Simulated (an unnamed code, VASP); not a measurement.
## Two plane-wave programs on MgO

```xyz
2
Lattice="0.0000 2.0796 2.0796 2.0796 0.0000 2.0796 2.0796 2.0796 0.0000" Properties=species:S:1:pos:R:3 pbc="T T T"
Mg    0.0000    0.0000    0.0000
O     2.0796    2.0796    2.0796
```

Alike in both runs: functional LDA; k mesh 10 × 10 × 10; occupations gaussian, width 0.02 eV; no spin polarisation.

The unnamed code relaxed the structure, and its values are those at the end. VASP's run is a single point on that final structure, the one shown.

|  | VASP | unnamed code |
| --- | --- | --- |
| version | VASP 6.6.1 | unnamed code |
| potentials or method | VASP PAW LDA potentials, release 64 (Mg_sv, O), cutoff 600 eV | scalar-relativistic, plane waves, PAW |
| valence electrons in the cell | 16 | 16 |

The unnamed code gave:

- gap on the k mesh at the Fermi level (eV): 5.03
- least direct gap on the mesh (eV): 5.03

Task: What did VASP give for the same quantities?

Result: gap on the k mesh at the Fermi level (eV): 5.06; least direct gap on the mesh (eV): 5.06.

LDA's correlation is that of Perdew and Zunger in VASP and of Perdew and Wang (1992) in the unnamed code.

Noted on VASP's run: the cutoff is short for stress, so the pressure is rough.

Checking the settings:

There is a fault in the input of the VASP run above. ENCUT = 600 eV leaves little margin over the default cutoff (ENMAX) of the Mg_sv potential. An incomplete basis shows most in the stress, where it acts as a false pressure (Pulay stress), and so also in a relaxed cell. The usual choice for stresses is about 1.3 times the largest ENMAX.

So the calculation was run again with this line in the INCAR, and nothing else changed:

```
ENCUT = 650
```

|  | first run | second run |
| --- | --- | --- |
| pressure (GPa) | 0.39 | 0.01 |
| gap on the k mesh (eV) | 5.06 | 5.06 |

With the change the pressure falls by 0.38 GPa. As far as this setting goes, the second run's values are the better ones. The other settings and the input cell are as before, and weren't tested.

Both runs used VASP 6.6.1, the later one in a build with local bug fixes that don't change this comparison.

The programs were launched with these commands:

- VASP: `mpirun -np 1 vasp_std > vasp.out`
- unnamed code: `dft run input.yaml --threads 4 --pin off --max-ram 8192MiB --backend cpu --events-out ev --progress --plain --runs-dir out`
